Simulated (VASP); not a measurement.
# Mn3Si (P1) in VASP: a series of runs

Runs on Mn3Si. Level: PBEsol. Tasks: single point.

All numbers are computed with VASP 6.6.1; they aren't measurements. Logs are shortened: lines on timing, memory, paths and dates and some standing lists are left out, and cuts for length are marked.

## Step 1: The cell of the first run

The typed cell holds 16 atoms: a = 5.988 Å, b = 5.988 Å, c = 5.988 Å, α = 90.00°, β = 90.00°, γ = 90.00°.

## Step 2: Single point, PBEsol

Input file INCAR:

```
SYSTEM = Mn3Si
PREC = Accurate ; ENCUT = 520
EDIFF = 1E-6 ; ISMEAR = -1
SIGMA = 0.24 ; LREAL = Auto
LASPH = .TRUE. ; NELM = 60
ALGO = Normal ; ISIF = 2
LWAVE = .FALSE. ; LCHARG = .FALSE.
GGA = PS ; NBANDS = 100
```

Input file KPOINTS:

```
regular mesh
0
G
  3 3 3
  0 0 0
```

Input file POSCAR:

```
Mn3Si
1.0
    5.9875460000      0.0000000000      0.0000000000
    0.0000000000      5.9875460000      0.0000000000
    0.0000000000      0.0000000000      5.9875460000
Mn Si
12 4
Direct
    0.4634786939      0.6135568729      0.5231859597
    0.2777598702      0.3853999619      0.1893430130
    0.7842946008      0.8502648664      0.7605453052
   -0.0438075966      0.0861120733      0.3188284482
    0.7497228414      0.7385329482      0.1700529733
    0.2820521128      0.3642393729      0.6957942369
    0.0054112319      0.4711613072     -0.1156233288
    0.7567039986      0.2239481751      0.6828173011
    0.2989204592      0.7876014648      0.1837313651
    0.4723805045      0.0661706816     -0.1135356622
    0.1912803676      0.9347402091      0.6228428141
    0.7151844846      0.3807736926      0.1570927388
    0.0581373404      0.0423879833     -0.0122921811
    0.5006558613      0.5532650605     -0.1203498061
    0.5441628340      0.0841580173      0.4092828681
   -0.0436906873      0.5804047267      0.4677208325
```

Potentials or basis: VASP PAW PBE potentials, release 64 (Mn_pv, Si).

On the command line:

```
> cat potpaw_PBE.64/Mn_pv/POTCAR potpaw_PBE.64/Si/POTCAR > POTCAR
> mpirun -np 1 vasp_std > vasp.out
```

OUTCAR:

```text
SYSTEM = Mn3Si
   PREC = Accurate
   ENCUT = 520
   EDIFF = 1E-6
   ISMEAR = -1
   LREAL = Auto
   LASPH = .TRUE.
   NELM = 60
   ISIF = 2
   GGA = PS

 ion  position               nearest neighbor table
   1  0.463  0.614  0.523-   6 2.12  14 2.18   9 2.49  11 2.59   2 2.66   3 2.78   5 2.82  15 2.94
                            16 2.98  12 3.00  16 3.06   8 3.07
   2  0.278  0.385  0.189-   9 2.41  14 2.50   7 2.50  12 2.63   1 2.66  13 2.72   4 2.74  15 2.74
                            16 2.80  10 2.88   6 2.96   6 3.04
   3  0.784  0.850  0.761-   8 2.29  10 2.39  13 2.42   5 2.55  14 2.56  16 2.60  11 2.62   7 2.73
                             1 2.78  15 2.91   4 3.17
   4  0.956  0.086  0.319-  13 2.09  11 2.47  12 2.48  15 2.53   5 2.58   8 2.62   2 2.74   9 2.84
                            16 3.09  16 3.16   3 3.17
   5  0.750  0.739  0.170-  12 2.15  16 2.37  14 2.55   3 2.55   4 2.58   9 2.72   7 2.80  15 2.80
                            13 2.81   1 2.82  10 3.08
   6  0.282  0.364  0.696-  14 2.05   7 2.10   1 2.12  10 2.41  11 2.66  16 2.71  15 2.87  13 2.93
                             2 2.96   8 2.96   2 3.04
   7  0.005  0.471  0.884-   6 2.10   8 2.42  12 2.45   2 2.50  16 2.60  13 2.66   3 2.73   5 2.80
                            14 3.01  14 3.06   9 3.15
   8  0.757  0.224  0.683-  15 2.24   3 2.29  10 2.30   7 2.42   4 2.62  14 2.76  16 2.76  13 2.79
                             6 2.96  12 3.00   1 3.07  11 3.15
   9  0.299  0.788  0.184-  13 2.40   2 2.41   1 2.49  14 2.60  10 2.65  15 2.67   5 2.72   4 2.84
                            11 2.85  16 2.94   7 3.15
  10  0.472  0.066  0.886-   8 2.30   3 2.39   6 2.41  11 2.44  13 2.56   9 2.65  12 2.88   2 2.88
                            15 2.89  14 2.92  14 3.08   5 3.08  15 3.16
  11  0.191  0.935  0.623-  13 2.41  10 2.44   4 2.47   1 2.59   3 2.62  15 2.63   6 2.66  16 2.71
                             9 2.85   8 3.15
  12  0.715  0.381  0.157-   5 2.15  14 2.34   7 2.45   4 2.48  15 2.55   2 2.63  16 2.64  10 2.88
                             8 3.00   1 3.00  13 3.06
  13  0.058  0.042  0.988-   4 2.09   9 2.40  11 2.41   3 2.42  10 2.56   7 2.66   2 2.72   8 2.79
                             5 2.81   6 2.93  12 3.06
  14  0.501  0.553  0.880-   6 2.05   1 2.18  12 2.34   2 2.50   5 2.55   3 2.56   9 2.60   8 2.76
                            10 2.92   7 3.01   7 3.06  10 3.08
  15  0.544  0.084  0.409-   8 2.24   4 2.53  12 2.55  11 2.63   9 2.67   2 2.74   5 2.80   6 2.87
                            10 2.89   3 2.91   1 2.94  10 3.16
  16  0.956  0.580  0.468-   5 2.37   7 2.60   3 2.60  12 2.64  11 2.71   6 2.71   8 2.76   2 2.80
                             9 2.94   1 2.98   1 3.06   4 3.09   4 3.16

  LATTYP: Found a simple cubic cell.
 ALAT       =     5.9875460000

  Lattice vectors:

 A1 = (   5.9875460000,   0.0000000000,   0.0000000000)
 A2 = (   0.0000000000,   5.9875460000,   0.0000000000)
 A3 = (   0.0000000000,   0.0000000000,   5.9875460000)

Analysis of symmetry for initial positions (statically):
=====================================================================
 Subroutine PRICEL returns:
 Original cell was already a primitive cell.

 Routine SETGRP: Setting up the symmetry group for a
 simple cubic supercell.

 Subroutine GETGRP returns: Found  1 space group operations
 (whereof  1 operations were pure point group operations)
 out of a pool of 48 trial point group operations.

The static configuration has the point symmetry C_1 .

Analysis of symmetry for dynamics (positions and initial velocities):
=====================================================================
 Subroutine PRICEL returns:
 Original cell was already a primitive cell.

 Routine SETGRP: Setting up the symmetry group for a
 simple cubic supercell.

 Subroutine GETGRP returns: Found  1 space group operations
 (whereof  1 operations were pure point group operations)
 out of a pool of 48 trial point group operations.

The dynamic configuration has the point symmetry C_1 .

 Subroutine INISYM returns: Found  1 space group operations
 (whereof  1 operations are pure point group operations),
 and found     1 'primitive' translations

----------------------------------------------------------------------------------------

                                     Primitive cell

  volume of cell :     214.6578

  direct lattice vectors                    reciprocal lattice vectors
     5.987546000  0.000000000  0.000000000     0.167013331  0.000000000  0.000000000
     0.000000000  5.987546000  0.000000000     0.000000000  0.167013331  0.000000000
     0.000000000  0.000000000  5.987546000     0.000000000  0.000000000  0.167013331

  length of vectors
     5.987546000  5.987546000  5.987546000     0.167013331  0.167013331  0.167013331

  position of ions in fractional coordinates (direct lattice)
     0.463478694  0.613556873  0.523185960
[... 54 lines left out ...]
     0.000000000  0.000000000  0.000000000

 Subroutine IBZKPT returns following result:
 ===========================================

 Found     14 irreducible k-points:

 Following reciprocal coordinates:
            Coordinates               Weight
  0.000000  0.000000  0.000000      1.000000
  0.333333  0.000000  0.000000      2.000000
  0.000000  0.333333  0.000000      2.000000
  0.000000  0.000000  0.333333      2.000000
  0.333333  0.333333  0.000000      2.000000
  0.000000  0.333333  0.333333      2.000000
  0.333333  0.000000  0.333333      2.000000
 -0.333333  0.333333  0.000000      2.000000
 -0.333333  0.000000  0.333333      2.000000
  0.000000 -0.333333  0.333333      2.000000
  0.333333  0.333333  0.333333      2.000000
 -0.333333  0.333333  0.333333      2.000000
 -0.333333 -0.333333  0.333333      2.000000
  0.333333 -0.333333  0.333333      2.000000
   k-points           NKPTS =     14   k-points in BZ     NKDIM =     14   number of bands    NBANDS=    100
   number of dos      NEDOS =    301   number of ions     NIONS =     16
   total plane-waves  NPLWV = 110592
   dimension x,y,z NGX =    48 NGY =   48 NGZ =   48
   dimension x,y,z NGXF=    96 NGYF=   96 NGZF=   96
   ions per type =              12   4
   NGX,Y,Z   is equivalent  to a cutoff of  13.33, 13.33, 13.33 a.u.
   NGXF,Y,Z  is equivalent  to a cutoff of  26.65, 26.65, 26.65 a.u.
 SYSTEM =  Mn3Si
   PREC   = accura    normal or accurate (medium, high low for compatibility)
   ISTART =      0    job   : 0-new  1-cont  2-samecut
   ICHARG =      2    charge: 1-file 2-atom 10-const
   ISPIN  =      1    spin polarized calculation?
   LNONCOLLINEAR =      F non collinear calculations
   LSORBIT =      F    spin-orbit coupling
   LASPH  =      T    aspherical Exc in radial PAW
   ENCUT  =  520.0 eV  38.22 Ry    6.18 a.u.  11.13 11.13 11.13*2*pi/ulx,y,z
   NELM   =     60;   NELMIN=  2; NELMDL= -5     # of ELM steps
   EDIFF  = 0.1E-05   stopping-criterion for ELM
   LREAL  =      T    real-space projection
   EDIFFG = 0.1E-04   stopping-criterion for IOM
   NSW    =      0    number of steps for IOM
   IBRION =     -1    ionic relax: 0-MD 1-quasi-New 2-CG
   NFREE  =      0    steps in history (QN), initial steepest desc. (CG)
   ISIF   =      2    stress and relaxation
   ISYM   =      2    0-nonsym 1-usesym 2-fastsym
   POTIM  = 0.5000    time-step for ionic-motion
   TEBEG  =    0.0;   TEEND  =   0.0 temperature during run
   PSTRESS=    0.0 pullay stress
   NELECT =     172.0000    total number of electrons
   NUPDOWN=      -1.0000    fix difference up-down
   EMIN   =  10.00;   EMAX   =-10.00  energy-range for DOS
   EFERMI =   0.00;   METHOD = LEGACY
   ISMEAR =    -1;   SIGMA  =   0.24  broadening in eV -4-tet -1-fermi 0-gaus
   EFERMI_NEDOS =   21; number of points for ismear=-14 and -15
   IALGO  =     38    algorithm
   IMIX   =      4    mixing-type and parameters
     AMIX     =   0.40;   BMIX     =  1.00
     AMIX_MAG =   1.60;   BMIX_MAG =  1.00
  volume/ion in A,a.u.               =      13.42        90.54
  Fermi-wavevector in a.u.,A,eV,Ry     =   1.520555  2.873432 31.457858  2.312087
  Thomas-Fermi vector in A             =   2.629390
   LORBIT       =      0    0 simple, 1 ext, 2 COOP (PROOUT), +10 PAW based schemes
   GGA     = PS    functional components
   LHFCALC =     F    Hartree Fock is set to
   AEXX    =    0.0000 exact exchange contribution
   IVDW    =     0    specifies the selected vdW correction
   LEPSILON=     F    determine dielectric tensor
   LRPA    =     F    only Hartree local field effects (RPA)
 non-spin polarized calculation
  energy-cutoff  :      520.00
  volume of cell :      214.66
 maximum number of plane-waves:      5794
 NGX is ok and might be reduce to    48
   NGX = 23   NGY = 23   NGZ = 23

 number of electron     171.9999993 magnetization

 Free energy of the ion-electron system (eV)
  ---------------------------------------------------
  ext. energy  EPLUGINS =         0.00000000
  ---------------------------------------------------
  free energy    TOTEN  =      -135.19769542 eV

  energy without entropy =     -130.34391155  energy(sigma->0) =     -132.77080349

 E-fermi :   8.4338     XC(G=0): -12.4397

 val. band max:        8.4288738159   @ k =   0.0000  -0.3333   0.3333
 cond. band min:       8.4409653754   @ k =  -0.3333  -0.3333   0.3333
 fundamental gap:      0.0120915595
 Fermi energy:         8.4338077962

 k-point     1 :       0.0000    0.0000    0.0000
  band No.  band energies     occupation
      1     -40.0096      2.00000
      2     -39.8500      2.00000
      3     -39.7628      2.00000
      4     -39.6769      2.00000
      5     -39.5273      2.00000
      6     -39.5067      2.00000
[... 1403 lines left out ...]
     97       9.1140      0.11103
     98       9.2207      0.07262
 [bands above 98 left out]

------------------------ aborting loop because EDIFF is reached ----------------------------------------

  FORCE on cell =-STRESS in cart. coord.  units (eV):
  Direction    XX          YY          ZZ          XY          YZ          ZX
  --------------------------------------------------------------------------------------
  -------------------------------------------------------------------------------------
  Total      -29.5198279    -31.6345700    -20.2765368      2.7970776      1.1849729      3.0827147
  in kB     -220.3321211   -236.1162785   -151.3414089     20.8770200      8.8444820     23.0089779
  external PRESSURE =    -202.5966029 kB  Pullay stress =       0.0000000 kB

 VOLUME and BASIS-vectors are now :
 -----------------------------------------------------------------------------
  energy-cutoff  :      520.00
  volume of cell :      214.66
      direct lattice vectors                 reciprocal lattice vectors
     5.987546000  0.000000000  0.000000000     0.167013331  0.000000000  0.000000000
     0.000000000  5.987546000  0.000000000     0.000000000  0.167013331  0.000000000
     0.000000000  0.000000000  5.987546000     0.000000000  0.000000000  0.167013331

 POSITION                                       TOTAL-FORCE (eV/Angst)
 -----------------------------------------------------------------------------------
      2.77510      3.67370      3.13260         0.643023      1.428075     -2.968248
      1.66310      2.30760      1.13370         0.091846     -0.391649     -0.112202
      4.69600      5.09100      4.55380        -0.117059     -0.491396     -1.010225
      5.72525      0.51560      1.90900        -0.616713      0.067379      3.622244
      4.48900      4.42200      1.01820        -0.375813      1.378221     -0.935839
      1.68880      2.18090      4.16610        -2.684003     -3.427080     -2.560595
[... 8 lines left out ...]
      3.25820      0.50390      2.45060        -1.386968     -1.056026     -1.058020
      5.72595      3.47520      2.80050         0.749287     -0.294729      0.368288
 -----------------------------------------------------------------------------------
    total drift:                                0.002993     -0.001898      0.001720

  FREE ENERGIE OF THE ION-ELECTRON SYSTEM (eV)
  ---------------------------------------------------
  free  energy   TOTEN  =      -135.1976954208 eV

  energy  without entropy=     -130.3439115515  energy(sigma->0) =     -132.77080349
```

Wall time 18 min (1 thread of Intel Xeon Platinum 8259CL at 2.50GHz (Skylake/Cascade Lake), shared host); peak memory 0.44 GiB.

Results:

```
Free energy            : -135.1977 eV
Pressure               : -20.3 GPa
Largest force          : 5.050 eV/Å
Band gap on the k mesh : zero (band 86 reaches 8.49 eV, above the bottom of band 87 at 8.45 eV)
```

Forces on the atoms (eV/Å):
```
Mn   0.643  1.428 -2.968
Mn   0.092 -0.392 -0.112
Mn  -0.117 -0.491 -1.010
Mn  -0.617  0.067  3.622
Mn  -0.376  1.378 -0.936
Mn  -2.684 -3.427 -2.561
Mn  -0.745  1.381  0.131
Mn   1.397  1.011  1.259
Mn  -0.076 -0.131  1.117
Mn  -0.207 -0.600  0.314
Mn   0.180 -0.579 -0.323
Mn   0.568 -0.899  1.219
Si   0.205  0.438 -2.746
Si   2.374  2.167  3.682
Si  -1.387 -1.056 -1.058
Si   0.749 -0.295  0.368
```

Stress tensor (GPa, compression positive):
```
-22.03   2.09   2.30
  2.09 -23.61   0.88
  2.30   0.88 -15.13
```

Levels at points of the mesh, in eV from the Fermi level:
```csv
k point,band 82,band 83,band 84,band 85,band 86,band 87,band 88,band 89,band 90,band 91
"(0.00, 0.00, 0.00)",-0.25,-0.19,-0.10,-0.07,0.04,0.06,0.09,0.14,0.24,0.27
```

Caveat: the PAW data sets were made with another functional, which shifts forces and pressure a little.

## Step 3: Single point, PBEsol

Input file INCAR:

```
SYSTEM = Mn3Si
PREC = Accurate ; ENCUT = 520
EDIFF = 1E-6 ; ISMEAR = -1
SIGMA = 0.24 ; LREAL = Auto
LASPH = .True. ; NELM = 100
ALGO = Normal ; ISIF = 2
LWAVE = .False. ; LCHARG = .True.
GGA = PS ; LELF = .True.
LVHAR = .True. ; NBANDS = 100
```

Input file KPOINTS:

```
Automatic mesh
0
Gamma
  3 3 3
  0 0 0
```

Input file POSCAR:

```
Mn3Si
1.0
    5.9875460000      0.0000000000      0.0000000000
    0.0000000000      5.9875460000      0.0000000000
    0.0000000000      0.0000000000      5.9875460000
Mn Si
12 4
Direct
    0.4631112646      0.5600458017      0.3895752951
    0.1834975464      0.3436299279      0.2177352792
    0.7312845697      0.7868165021      0.7048129568
   -0.0929763212      0.0221793703      0.3068034884
    0.6808298425      0.7743907103      0.0799993854
    0.2029044954      0.3128159683      0.6375566885
   -0.0156658504      0.5743922468     -0.0551812045
    0.7850628621      0.1811927624      0.6436526751
    0.2372090336      0.8071420245      0.1532013282
    0.4927227281      0.1336273659     -0.0367763354
    0.1431304244      0.9413873397      0.5666094256
    0.7360611509      0.3264442561      0.0886673773
    0.0413357993      0.0746549588     -0.0616446204
    0.4314121345      0.6008638598     -0.1896269356
    0.4947268881      0.0574692871      0.3779010633
   -0.1016443130      0.5889558093      0.4099843241
```

Potentials or basis: VASP PAW PBE potentials, release 64 (Mn_pv, Si).

On the command line:

```
> cat potpaw_PBE.64/Mn_pv/POTCAR potpaw_PBE.64/Si/POTCAR > POTCAR
> mpirun -np 1 vasp_std > vasp.out
```

OUTCAR:

```text
SYSTEM = Mn3Si
   PREC = Accurate
   ENCUT = 520
   EDIFF = 1E-6
   ISMEAR = -1
   LREAL = Auto
   LASPH = .True.
   NELM = 100
   ISIF = 2
   GGA = PS

 ion  position               nearest neighbor table
   1  0.463  0.560  0.390-   2 2.35   9 2.45  14 2.54   5 2.60   6 2.61  16 2.61  12 2.81   3 2.83
                            15 2.99  15 3.02  11 3.16
   2  0.183  0.344  0.218-   1 2.35   7 2.45  13 2.47   6 2.52  16 2.53   4 2.59  15 2.71  10 2.71
                            12 2.79   9 2.82
   3  0.731  0.787  0.705-  14 2.21   5 2.27  16 2.35   8 2.41   7 2.45  11 2.76   1 2.83  13 2.89
                            15 2.91  10 2.96   4 2.96
[... 1655 lines left out ...]
  Total      -27.8366910    -33.7827107    -29.4102029      2.1389160     -1.8114301      0.3194528
  in kB     -207.7694079   -252.1497182   -219.5138945     15.9645882    -13.5202763      2.3843536
  external PRESSURE =    -226.4776735 kB  Pullay stress =       0.0000000 kB

 VOLUME and BASIS-vectors are now :
 -----------------------------------------------------------------------------
  energy-cutoff  :      520.00
  volume of cell :      214.66
      direct lattice vectors                 reciprocal lattice vectors
     5.987546000  0.000000000  0.000000000     0.167013331  0.000000000  0.000000000
     0.000000000  5.987546000  0.000000000     0.000000000  0.167013331  0.000000000
     0.000000000  0.000000000  5.987546000     0.000000000  0.000000000  0.167013331

 POSITION                                       TOTAL-FORCE (eV/Angst)
 -----------------------------------------------------------------------------------
      2.77290      3.35330      2.33260         0.110330      0.117611      0.182427
      1.09870      2.05750      1.30370         0.668501      0.149219      0.196228
      4.37860      4.71110      4.22010         0.965083      1.973379     -0.780922
      5.43085      0.13280      1.83700        -0.957913     -0.630642      0.170209
      4.07650      4.63670      0.47900        -0.293064      0.252170      0.934521
      1.21490      1.87300      3.81740         0.066667      0.263592     -0.449726
[... 8 lines left out ...]
      2.96220      0.34410      2.26270        -0.074671      0.147813     -0.009690
      5.37895      3.52640      2.45480         0.673289     -0.382239     -0.642121
 -----------------------------------------------------------------------------------
    total drift:                                0.004531      0.000465      0.009086

  FREE ENERGIE OF THE ION-ELECTRON SYSTEM (eV)
  ---------------------------------------------------
  free  energy   TOTEN  =      -137.1775737593 eV

  energy  without entropy=     -132.5645757298  energy(sigma->0) =     -134.87107474
```

stdout:

```text
POSCAR found type information on POSCAR MnSi
 POSCAR found :  2 types and      16 ions
 scaLAPACK will be used
 -----------------------------------------------------------------------------
[... 28 lines left out ...]
|     a few unoccupied bands to accelerate the convergence of                 |
|     molecular-dynamics runs (even for insulators or semiconductors),        |
|     since the presence of unoccupied bands improves wavefunction            |
|     prediction and helps to suppress 'band-crossings'.                      |
|                                                                             |
 -----------------------------------------------------------------------------
```

Wall time 16 min (1 thread of Intel Xeon Platinum 8259CL at 2.50GHz (Skylake/Cascade Lake), shared host); peak memory 0.42 GiB.

Results:

```
Free energy            : -137.1776 eV
Pressure               : -22.6 GPa
Largest force          : 2.331 eV/Å
Band gap on the k mesh : zero (band 86 reaches 8.49 eV, above the bottom of band 87 at 8.46 eV)
```

Forces on the atoms (eV/Å):
```
Mn   0.110  0.118  0.182
Mn   0.669  0.149  0.196
Mn   0.965  1.973 -0.781
Mn  -0.958 -0.631  0.170
Mn  -0.293  0.252  0.935
Mn   0.067  0.264 -0.450
Mn   1.137  0.139 -0.951
Mn  -0.095  0.859  0.246
Mn   0.440 -0.661  0.495
Mn  -0.917 -0.552 -1.071
Mn   0.503 -0.788  0.180
Mn  -0.205  0.411  1.369
Si  -0.413  0.091 -0.647
Si  -1.608 -1.391  0.778
Si  -0.075  0.148 -0.010
Si   0.673 -0.382 -0.642
```

Stress tensor (GPa, compression positive):
```
-20.78   1.60   0.24
  1.60 -25.21  -1.35
  0.24  -1.35 -21.95
```

Caveat: the PAW data sets were made with another functional, which shifts forces and pressure a little.

The «fundamental gap» in VASP's log is the distance between the sampled levels on either side of the Fermi energy, which even a metal has on a finite mesh.

A second look at the settings:

The output of the VASP runs behind these results holds a warning:

```
Your highest band is occupied at some k-points! Unless you are
performing a calculation for an insulator or semiconductor, without
unoccupied bands, you have included TOO FEW BANDS!! Please increase
the parameter NBANDS in file INCAR to ensure that the highest band
is unoccupied at all k-points. It is always recommended to include
a few unoccupied bands to accelerate the convergence of
molecular-dynamics runs (even for insulators or semiconductors),
since the presence of unoccupied bands improves wavefunction
prediction and helps to suppress 'band-crossings'.
```

With so few bands the highest one wasn't always empty. A run without an empty band can't tell whether further states should be occupied, and if they should, its results are off.

The runs in the next table were repeated with the change shown and all else as before. The warning no longer appears.

| run | change | quantity | first run | second run |
| --- | --- | --- | --- | --- |
| Mn3Si, PBEsol, 3×3×3 mesh | NBANDS 100 → 140 | energy per atom, σ → 0 (eV) | -8.2982 | -8.2960 |
| Mn3Si, PBEsol, 3×3×3 mesh, LELF .TRUE., LVHAR .TRUE. | NBANDS 100 → 140 | energy per atom, σ → 0 (eV) | -8.4294 | -8.4275 |

As far as this setting goes, the second runs' values are the better ones. The other settings and the input cells are as before, and weren't tested. What the text above works out from the first values needs another look.

All runs used VASP 6.6.1, the later ones in a build with local bug fixes. The second runs took 17 min to 20 min each on one core of an Intel Xeon, on a shared host.
